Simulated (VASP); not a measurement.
**CsSnI3: Cs into a neighbouring Cs vacancy**

Aim: the barrier for one hop in CsSnI3: Cs into a neighbouring Cs vacancy. The start is a cell from a database of measured crystal structures.

Main program and level: VASP 6.6.1; PBE; plane waves and PAW (Cs_sv, I, Sn).

Report form: the programs' logs are mostly left out.

The database entry behind the starting cell lists a temperature of 500 K, so it need not match the best structure at ambient conditions.

## (1) The host crystal

The structure is cubic, space group Pm-3m (No. 221). The conventional cell has a = 6.206 Å, b = 6.206 Å, c = 6.206 Å, α = 90.00°, β = 90.00°, γ = 90.00°. Nearest to Cs lie 12 I at 4.39 Å. Nearest to I lie 2 Sn at 3.10 Å and 4 Cs at 4.39 Å. Nearest to Sn lie 6 I at 3.10 Å. Farther neighbours and most contacts between anions are not listed.

Structure file:

```xyz
5
Lattice="6.2057 0.0000 0.0000 0.0000 6.2057 0.0000 0.0000 0.0000 6.2057" Properties=species:S:1:pos:R:3 pbc="T T T"
Cs    0.0000    0.0000    0.0000
I     3.1029    3.1029    0.0000
I     3.1029    0.0000    3.1029
I     0.0000    3.1029    3.1029
Sn    3.1029    3.1029    3.1029
```

## (2) Relax the host

The later steps need the crystal at this functional's own lattice; a raised cutoff keeps the stress reliable while the cell changes.

Input file INCAR:

```
SYSTEM = CsSnI3
PREC = Accurate
ENCUT = 350
EDIFF = 1E-06
NELM = 120
ISMEAR = 0
SIGMA = 0.1
LREAL = .FALSE.
ALGO = Normal
GGA = PE
NBANDS = 23
LORBIT = 11
LWAVE = .FALSE.
LCHARG = .FALSE.
KPAR = 3
LASPH = .TRUE.
IBRION = 2
NSW = 40
ISIF = 3
EDIFFG = -0.02
POTIM = 0.4
```

Input file POSCAR:

```
CsSnI3
1.0
    6.2057000000      0.0000000000      0.0000000000
    0.0000000000      6.2057000000      0.0000000000
    0.0000000000      0.0000000000      6.2057000000
Cs I Sn
1 3 1
Direct
    0.0000000000      0.0000000000      0.0000000000
    0.5000000000      0.5000000000      0.0000000000
    0.5000000000      0.0000000000      0.5000000000
    0.0000000000      0.5000000000      0.5000000000
    0.5000000000      0.5000000000      0.5000000000
```

Input file KPOINTS:

```
Automatic mesh
0
Gamma
3 3 3
0 0 0
```

The projector-augmented-wave data sets are Cs_sv, I and Sn (PBE family, release 64).

Launch:

```bash
$ mpirun -np 3 vasp_std
```

It took 47 s on 3 MPI ranks of AMD EPYC 7R43, shared host; peak memory 0.63 GiB; 2.3 min of CPU time.

The gap is read on the k-mesh alone, so it is an upper bound where the band edges lie off the mesh. The data set Sn keeps the semicore shell frozen, which is cheaper and a little less accurate. The run keeps the 48 symmetry operations of its start, so it cannot find a distortion of lower symmetry.

Relaxation path:

```csv
step,energy less that of the first step (eV),largest force (eV/Å),pressure (GPa),volume (Å³)
1,0.0000,0.0000,0.21,238.99
2,-0.0016,0.0000,0.08,240.72
3,-0.0019,0.0000,0.02,241.80
```

```csv
"conventional cell, symmetrised",before,after,change
a (Å),6.206,6.230,+0.4 %
b (Å),6.206,6.230,+0.4 %
c (Å),6.206,6.230,+0.4 %
volume (Å³/atom),47.80,48.36,+1.2 %
```

The relaxed structure:

```xyz
5
Lattice="6.2299 0.0000 0.0000 0.0000 6.2299 0.0000 0.0000 0.0000 6.2299" Properties=species:S:1:pos:R:3 pbc="T T T"
Cs    0.0000    0.0000    0.0000
I     3.1150    3.1150    0.0000
I     3.1150    0.0000    3.1150
I     0.0000    3.1150    3.1150
Sn    3.1150    3.1150    3.1150
```

A gap read on the k-mesh alone can miss the band edges.

This step gave:

```
electronic cycles                               : 27
electrons                                       : 34
free energy (TOTEN)                             : -14.22 eV
Fermi energy                                    : 1.442 eV
labelled metallic, from the levels on this mesh : no
gap on the k-mesh                               : 3.079 eV
least direct gap on the k-mesh                  : 3.079 eV
```

The run ended after 3 ionic steps, 0.002 eV below its first step, once forces and stress met EDIFFG = -0.02.

## (3) Relax the start

System of this step: Cs3Sn4I12. The cell holds 19 atoms: 3 Cs, 12 I and 4 Sn. Its edges and angles: a = 10.791 Å, b = 10.791 Å, c = 10.791 Å, α = 109.5°, β = 109.5°, γ = 109.5°. It derives from CsSnI3. Nearest the centre at fractional (0.250, 0.250, 0.000): I11 at 3.07 Å, I8 at 3.11 Å, Cs1 at 3.12 Å, I12 at 3.13 Å, I14 at 3.14 Å, Sn19 at 4.38 Å, Sn18 at 4.38 Å, Sn17 at 4.38 Å. The cell carries charge −1.

A path needs two true minima; the start is relaxed with symmetry off.

This cell carries charge -1, set by NELECT and balanced by a uniform background.

Input file INCAR:

```
SYSTEM = Cs3Sn4I12
PREC = Normal
ENCUT = 280
EDIFF = 1E-05
NELM = 120
ISMEAR = 0
SIGMA = 0.05
LREAL = Auto
ALGO = Fast
GGA = PE
NELECT = 128
NBANDS = 83
LORBIT = 11
LWAVE = .FALSE.
LCHARG = .FALSE.
NCORE = 3
LASPH = .TRUE.
IBRION = 2
NSW = 60
ISIF = 2
EDIFFG = -0.05
POTIM = 0.4
MAXMIX = 40
ISYM = 0
```

Input file POSCAR:

```
Cs3Sn4I12
1.0
   -6.2299366195      6.2299366195      6.2299366195
    6.2299366195     -6.2299366195      6.2299366195
    6.2299366195      6.2299366195     -6.2299366195
Cs I Sn
3 12 4
Direct
    0.5018492246      0.5010851174      0.0018735381
    0.5021697339     -0.0013752671      0.4993614680
    0.0015179777      0.4997233024      0.5000708914
    0.2509231799      0.2513496855      0.5005177496
    0.7489646295      0.7480440035      0.4985563833
    0.7495943223      0.2504918019      0.0010249997
    0.2496002366      0.7487579869     -0.0016679154
    0.2536931164      0.5011735616      0.2516347853
    0.7466873093     -0.0046323659      0.2426160152
    0.7506917645      0.4996711548      0.7496652495
    0.2476089231      0.0027933410      0.7516144915
    0.5021023751      0.2543432785      0.2543170176
   -0.0023766059      0.7494437477      0.2465295288
   -0.0030667707      0.2490783011      0.7482048967
    0.4983257910      0.7497266206      0.7483678882
    0.4992444459      0.4993405894      0.5002103862
    0.0019454696      0.0014680669      0.5023835155
    0.0003695259      0.4978817277     -0.0001389708
    0.4997474770      0.0028790467     -0.0003091954
```

Input file KPOINTS:

```
Automatic mesh
0
Gamma
2 2 2
0 0 0
```

Launch:

```bash
$ mpirun -np 3 vasp_std
```

It took 14 min on 3 MPI ranks; peak memory 0.61 GiB.

Relaxation path:

| step | energy less that of the first step (eV) | largest force (eV/Å) |
| --- | --- | --- |
| 1 | 0.0000 | 0.1549 |
| 2 | -0.0071 | 0.1356 |
| 3 | -0.0237 | 0.0934 |
| 4 | -0.0366 | 0.1610 |
| 5 | -0.0472 | 0.1425 |
| 6 | -0.0686 | 0.1021 |
| 7 | -0.0648 | 0.1543 |
| 8 | -0.0746 | 0.1275 |
| 9 | -0.0802 | 0.0513 |
| 10 | -0.0811 | 0.0240 |

The atoms that moved most (Å):

```
atom      dx      dy      dz  length
 I14  -0.002  -0.115   0.062   0.131
 I15   0.007  -0.113  -0.064   0.130
  I5  -0.090  -0.086   0.014   0.125
  I7  -0.098   0.075  -0.001   0.124
 I13   0.010   0.094  -0.075   0.121
  I9   0.082   0.023  -0.085   0.120
  I6   0.085  -0.083   0.003   0.119
 I12  -0.034   0.091   0.068   0.118
```

Final coordinates:

```
Cs I Sn
1.0
    -6.22994    6.22994    6.22994
     6.22994   -6.22994    6.22994
     6.22994    6.22994   -6.22994
Cs I Sn
3 12 4
Direct
  0.50269 0.50165 0.00241
  0.50293 0.99901 0.49963
  0.00121 0.49977 0.50046
  0.25624 0.25730 0.51306
  0.74322 0.74193 0.48442
  0.74311 0.25753 0.00117
  0.25553 0.74079 0.99648
  0.25883 0.51403 0.25567
  0.74171 0.99511 0.25103
  0.74425 0.48695 0.74353
  0.25462 0.00239 0.74545
  0.51483 0.25705 0.25883
  0.99912 0.74422 0.25486
  0.99264 0.25386 0.73877
  0.48412 0.74521 0.73985
  0.50149 0.50139 0.50344
  0.00110 0.00069 0.50163
  0.00150 0.50036 0.00209
  0.50045 0.00200 0.00203
```

Numbers from this step:

```yaml
electronic_cycles: 85
electrons: 128
free_energy_toten: -50.5002 eV
fermi_energy: 2.201 eV
gap_on_the_k_mesh: 0.4311 eV
least_direct_gap_on_the_k_mesh: 0.4311 eV
```

The run ended after 10 ionic steps, 0.081 eV below its first step, once the forces on the free atoms met EDIFFG = -0.05.

## (4) Relax the end

The end state is relaxed in the same way, so that both ends share their errors.

This cell carries charge -1, set by NELECT and balanced by a uniform background.

INCAR is that of step 3.

Input file POSCAR:

```
Cs3Sn4I12
1.0
   -6.2299366195      6.2299366195      6.2299366195
    6.2299366195     -6.2299366195      6.2299366195
    6.2299366195      6.2299366195     -6.2299366195
Cs I Sn
3 12 4
Direct
   -0.0025082893     -0.0005360615     -0.0020366376
    0.4988613098     -0.0014897196      0.5005247142
   -0.0004288408      0.4974732927      0.4985428608
    0.2485725893      0.2477314669      0.5015971673
    0.7514881694      0.7499307558      0.5023740773
    0.7516142866      0.2491053391     -0.0000940150
    0.2470673313      0.7490594845      0.0008839052
    0.2505288909      0.5010679291      0.2491077936
    0.7454638185     -0.0016076090      0.2476930481
    0.7500634383      0.5003909280      0.7525097431
    0.2514670741      0.0007501770      0.7507135301
    0.5002594846      0.2512542886      0.2518182012
   -0.0019183365      0.7459715443      0.2512791378
   -0.0022349326      0.2474895342      0.7498304072
    0.5003389501      0.7519185723      0.7494888112
    0.5030305234      0.5017548357      0.5008724987
   -0.0038363790     -0.0018160523      0.4992089943
   -0.0012838929      0.5017091974      0.0026358084
    0.5010605741      0.0015993732     -0.0000756898
```

KPOINTS is that of step 3.

Launch:

```bash
$ mpirun -np 3 vasp_std
```

The job ended after 14 min (3 MPI ranks; peak memory 0.6 GiB; 41 min of CPU time).

Relaxation path:

```csv
step,energy less that of the first step (eV),largest force (eV/Å)
1,0.0000,0.1417
2,-0.0070,0.1297
3,-0.0232,0.0923
4,-0.0371,0.1136
5,-0.0488,0.0902
6,-0.0701,0.0798
7,-0.0494,0.2306
8,-0.0729,0.0950
9,-0.0781,0.0190
```

The atoms that moved most (Å):

| atom | dx | dy | dz | length |
| --- | --- | --- | --- | --- |
| I6 | -0.084 | 0.108 | -0.017 | 0.138 |
| I4 | -0.089 | -0.093 | 0.013 | 0.129 |
| I5 | 0.077 | 0.102 | -0.014 | 0.128 |
| I12 | -0.007 | 0.094 | -0.083 | 0.125 |
| I7 | 0.080 | -0.085 | 0.020 | 0.118 |
| I14 | 0.005 | -0.083 | -0.082 | 0.117 |
| I13 | 0.006 | 0.089 | 0.070 | 0.114 |
| I9 | 0.079 | 0.028 | 0.074 | 0.112 |

The relaxed structure:

```
Cs I Sn
1.0
    -6.22994    6.22994    6.22994
     6.22994   -6.22994    6.22994
     6.22994    6.22994   -6.22994
Cs I Sn
3 12 4
Cartesian
  -0.0054 -0.0265 -0.0041
  -0.0007 6.2315 -0.0218
  6.2084 0.0025 -0.0084
  3.0310 3.0373 -0.0200
  3.1970 3.2411 6.2101
  -3.2150 3.2379 6.2184
  3.2128 -3.2065 6.2206
  3.1906 -0.0026 3.0535
  -3.0322 6.2255 3.1653
  3.0607 6.2278 3.1723
  3.0352 6.2243 -3.1797
  0.0102 3.2141 3.0304
  6.2310 -3.0049 3.1403
  6.2322 3.0328 -3.2259
  6.2412 3.0191 3.2021
  3.1234 3.1130 3.1138
  3.1308 3.0917 -3.1123
  3.1321 -3.1198 3.1284
  -3.1052 3.0883 3.1253
```

This step gave:

```
free energy (TOTEN)            : -50.4993 eV
Fermi energy                   : 2.203 eV
gap on the k-mesh              : 0.4316 eV
least direct gap on the k-mesh : 0.4316 eV
```

The run ended after 9 ionic steps, 0.078 eV below its first step, once the forces on the free atoms met EDIFFG = -0.05.

## (5) Nudged elastic band

Images on a straight line between the ends relax across the path, while springs keep them spaced along it.

This cell carries charge -1, set by NELECT and balanced by a uniform background.

Input file INCAR:

```
SYSTEM = Cs3Sn4I12
PREC = Normal
ENCUT = 280
EDIFF = 1E-05
NELM = 120
ISMEAR = 0
SIGMA = 0.05
LREAL = Auto
ALGO = Fast
GGA = PE
NELECT = 128
NBANDS = 83
LWAVE = .FALSE.
LCHARG = .FALSE.
LASPH = .TRUE.
IMAGES = 3
SPRING = -5
IBRION = 1
POTIM = 0.3
NSW = 60
EDIFFG = -0.05
ISYM = 0
ISIF = 0
```

Input file POSCAR:

```
Cs3Sn4I12
1.0
   -6.2299366195      6.2299366195      6.2299366195
    6.2299366195     -6.2299366195      6.2299366195
    6.2299366195      6.2299366195     -6.2299366195
Cs I Sn
3 12 4
Direct
    0.5026889725      0.5016534050      0.0024132865
    0.5029284014      0.9990141121      0.4996311867
    0.0012128038      0.4997739495      0.5004569462
    0.2562367417      0.2573000519      0.5130591497
    0.7432217370      0.7419297749      0.4844241731
    0.7431080245      0.2575267094      0.0011718798
    0.2555317649      0.7407877938      0.9964789867
    0.2588337261      0.5140300132      0.2556693727
    0.7417099358      0.9951109473      0.2510320269
    0.7442532344      0.4869508264      0.7435295608
    0.2546226074      0.0023945417      0.7454530582
    0.5148346574      0.2570476022      0.2588339259
    0.9991160921      0.7442213881      0.2548649644
    0.9926385111      0.2538634186      0.7387702556
    0.4841198630      0.7452057606      0.7398538462
    0.5014924329      0.5013895656      0.5034420113
    0.0010978370      0.0006894552      0.5016297454
    0.0014989566      0.5003586587      0.0020865728
    0.5004458261      0.0019957264      0.0020317740
```

KPOINTS is that of step 4.

Input file 00/POSCAR:

```
Cs3Sn4I12
1.0
   -6.2299366195      6.2299366195      6.2299366195
    6.2299366195     -6.2299366195      6.2299366195
    6.2299366195      6.2299366195     -6.2299366195
Cs I Sn
3 12 4
Direct
    0.5026889725      0.5016534050      0.0024132865
    0.5029284014      0.9990141121      0.4996311867
    0.0012128038      0.4997739495      0.5004569462
    0.2562367417      0.2573000519      0.5130591497
    0.7432217370      0.7419297749      0.4844241731
    0.7431080245      0.2575267094      0.0011718798
    0.2555317649      0.7407877938      0.9964789867
    0.2588337261      0.5140300132      0.2556693727
    0.7417099358      0.9951109473      0.2510320269
    0.7442532344      0.4869508264      0.7435295608
    0.2546226074      0.0023945417      0.7454530582
    0.5148346574      0.2570476022      0.2588339259
    0.9991160921      0.7442213881      0.2548649644
    0.9926385111      0.2538634186      0.7387702556
    0.4841198630      0.7452057606      0.7398538462
    0.5014924329      0.5013895656      0.5034420113
    0.0010978370      0.0006894552      0.5016297454
    0.0014989566      0.5003586587      0.0020865728
    0.5004458261      0.0019957264      0.0020317740
```

Input file 01/POSCAR:

```
Cs3Sn4I12
1.0
   -6.2299366195      6.2299366195      6.2299366195
    6.2299366195     -6.2299366195      6.2299366195
    6.2299366195      6.2299366195     -6.2299366195
Cs I Sn
3 12 4
Direct
    0.6264029325      0.6260501655      0.0011710002
    0.5017913478      0.9988102752      0.4997426501
    0.0007924994      0.4992310750      0.4999616699
    0.2527161753      0.2533884388      0.5065509201
    0.7470491306      0.7451949747      0.4924935042
    0.7470653251      0.2534048894      0.0013380032
    0.2521247935      0.7448676055      0.9974859276
    0.2553397620      0.5108067890      0.2557171852
    0.7447021360      0.9990032470      0.2523450416
    0.7467971330      0.4902744532      0.7440158211
    0.2520545508     -0.0011033834      0.7448772668
    0.5114179903      0.2537938912      0.2588178366
    1.0020522105      0.7461938306      0.2558768943
    0.9906039010      0.2507167184      0.7399745591
    0.4879153392      0.7483801876      0.7406936210
    0.5010551812      0.5011868973      0.5027102018
    0.0004098598      0.0008892824      0.5010732215
    0.0012980364      0.5008825454      0.0018122648
    0.5000072323      0.0019002119      0.0011855420
```

Input file 02/POSCAR:

```
Cs3Sn4I12
1.0
   -6.2299366195      6.2299366195      6.2299366195
    6.2299366195     -6.2299366195      6.2299366195
    6.2299366195      6.2299366195     -6.2299366195
Cs I Sn
3 12 4
Direct
    0.7501168925      0.7504469260     -0.0000712861
    0.5006542942      0.9986064383      0.4998541134
    0.0003721951      0.4986882006      0.4994663936
    0.2491956088      0.2494768256      0.5000426904
    0.7508765242      0.7484601744      0.5005628354
    0.7510226257      0.2492830694      0.0015041267
    0.2487178220      0.7489474172      0.9984928684
    0.2518457979      0.5075835647      0.2557649978
    0.7476943363      1.0028955467      0.2536580564
    0.7493410315      0.4935980801      0.7445020815
    0.2494864941     -0.0046013084      0.7443014754
    0.5080013232      0.2505401802      0.2588017474
    1.0049883289      0.7481662730      0.2568888242
    0.9885692910      0.2475700182      0.7411788626
    0.4917108154      0.7515546147      0.7415333958
    0.5006179294      0.5009842290      0.5019783924
   -0.0002781175      0.0010891096      0.5005166976
    0.0010971162      0.5014064321      0.0015379568
    0.4995686384      0.0018046974      0.0003393100
```

Input file 03/POSCAR:

```
Cs3Sn4I12
1.0
   -6.2299366195      6.2299366195      6.2299366195
    6.2299366195     -6.2299366195      6.2299366195
    6.2299366195      6.2299366195     -6.2299366195
Cs I Sn
3 12 4
Direct
    0.8738308525      0.8748436864     -0.0013135724
    0.4995172406      0.9984026014      0.4999655768
   -0.0000481093      0.4981453261      0.4989711173
    0.2456750424      0.2455652125      0.4935344608
    0.7547039178      0.7517253742      0.5086321666
    0.7549799263      0.2451612494      0.0016702501
    0.2453108506      0.7530272289      0.9994998092
    0.2483518338      0.5043603404      0.2558128103
    0.7506865365      1.0067878464      0.2549710711
    0.7518849300      0.4969217070      0.7449883418
    0.2469184374     -0.0080992335      0.7437256841
    0.5045846562      0.2472864691      0.2587856581
    1.0079244473      0.7501387155      0.2579007540
    0.9865346809      0.2444233179      0.7423831660
    0.4955062915      0.7547290417      0.7423731705
    0.5001806776      0.5007815607      0.5012465829
   -0.0009660947      0.0012889367      0.4999601736
    0.0008961961      0.5019303188      0.0012636488
    0.4991300446      0.0017091828     -0.0005069219
```

Input file 04/POSCAR:

```
Cs3Sn4I12
1.0
   -6.2299366195      6.2299366195      6.2299366195
    6.2299366195     -6.2299366195      6.2299366195
    6.2299366195      6.2299366195     -6.2299366195
Cs I Sn
3 12 4
Direct
    0.9975448125      0.9992404469     -0.0025558587
    0.4983801870      0.9981987645      0.5000770402
   -0.0004684137      0.4976024516      0.4984758410
    0.2421544760      0.2416535994      0.4870262312
    0.7585313114      0.7549905740      0.5167014977
    0.7589372269      0.2410394294      0.0018363735
    0.2419038792      0.7571070406      1.0005067501
    0.2448578697      0.5011371162      0.2558606228
    0.7536787368      1.0106801461      0.2562840858
    0.7544288286      0.5002453338      0.7454746021
    0.2443503808     -0.0115971586      0.7431498927
    0.5011679891      0.2440327581      0.2587695688
    1.0108605657      0.7521111579      0.2589126839
    0.9845000708      0.2412766177      0.7435874695
    0.4993017677      0.7579034687      0.7432129453
    0.4997434259      0.5005788924      0.5005147734
   -0.0016540720      0.0014887639      0.4994036497
    0.0006952759      0.5024542055      0.0009893408
    0.4986914508      0.0016136683     -0.0013531539
```

Launch:

```bash
$ mpirun -np 3 vasp_std
```

Elapsed: 1.6 h, on 3 MPI ranks; peak memory 1.5 GiB.

The band used up its steps before its forces met the threshold, so no barrier is taken from it.

## (6) Results

| Property | Result |
| --- | --- |
| result | none |

The session ends without its result: «nudged elastic band» at charge -1 used up its steps.

## Converging the band

The elastic band in step 5 stopped after 60 ionic steps without meeting its force threshold of 0.05 eV/Å, because NSW = 60 allowed no more. The sign is a missing line: its log doesn't end with «reached required accuracy». So its path isn't yet the one of least energy.

The new tries, beside the failed run:

| run | outcome | wall time |
| --- | --- | --- |
| first run | not converged after 60 ionic steps | 1.6 h |
| more ionic steps | converged after 239 ionic steps | 55 min |

The first run was on 3 MPI ranks of AMD EPYC 7R43 (Zen 3), shared host. The rerun used another build of VASP 6.6.1, on 30 MPI ranks of AMD EPYC (Zen 3) in a virtual machine, shared host. The input that worked differs from the first in these lines:

```diff
-NSW = 60
+NSW = 300
```

VASP rounds the bands to 90 for these ranks. Started by `mpirun -np 30 vasp_std`, it ends with:

```text
DAV:   1    -0.503004869781E+02   -0.34279E-03   -0.18675E-02  1630   0.291E-01    0.461E-02
RMM:   2    -0.503005578145E+02   -0.70836E-04   -0.78036E-04  1440   0.695E-02    0.131E-02
RMM:   3    -0.503005631050E+02   -0.52906E-05   -0.71995E-05  1360   0.253E-02
 239 F= -.50300563E+02 E0= -.50300563E+02  d E =-.410115E-03
 BRION: g(F)=  0.106E-02 g(S)=  0.000E+00 retain N=  1 mean eig= 7.56
 eig:   7.555
 reached required accuracy - stopping structural energy minimisation
```

The images between the ends now lie at +0.200, +0.625 and +0.200 eV from the start, where the unfinished band had +0.195, +0.634 and +0.187 eV.

[Lines on the potential files, build, host, timing and source positions are cut from VASP's logs without a mark.]

[Logs are printed without paths, hosts, clocks, repeated set-up lines and the standing remarks that a program may print on its own settings, such as how far it seeks lower states.]

[Hosts, paths, dates, database ids (printed as entryN), source tags and the programs' standing remarks are cut or masked in the printed files.]

[Runs that stopped without an error message from VASP are left out.]
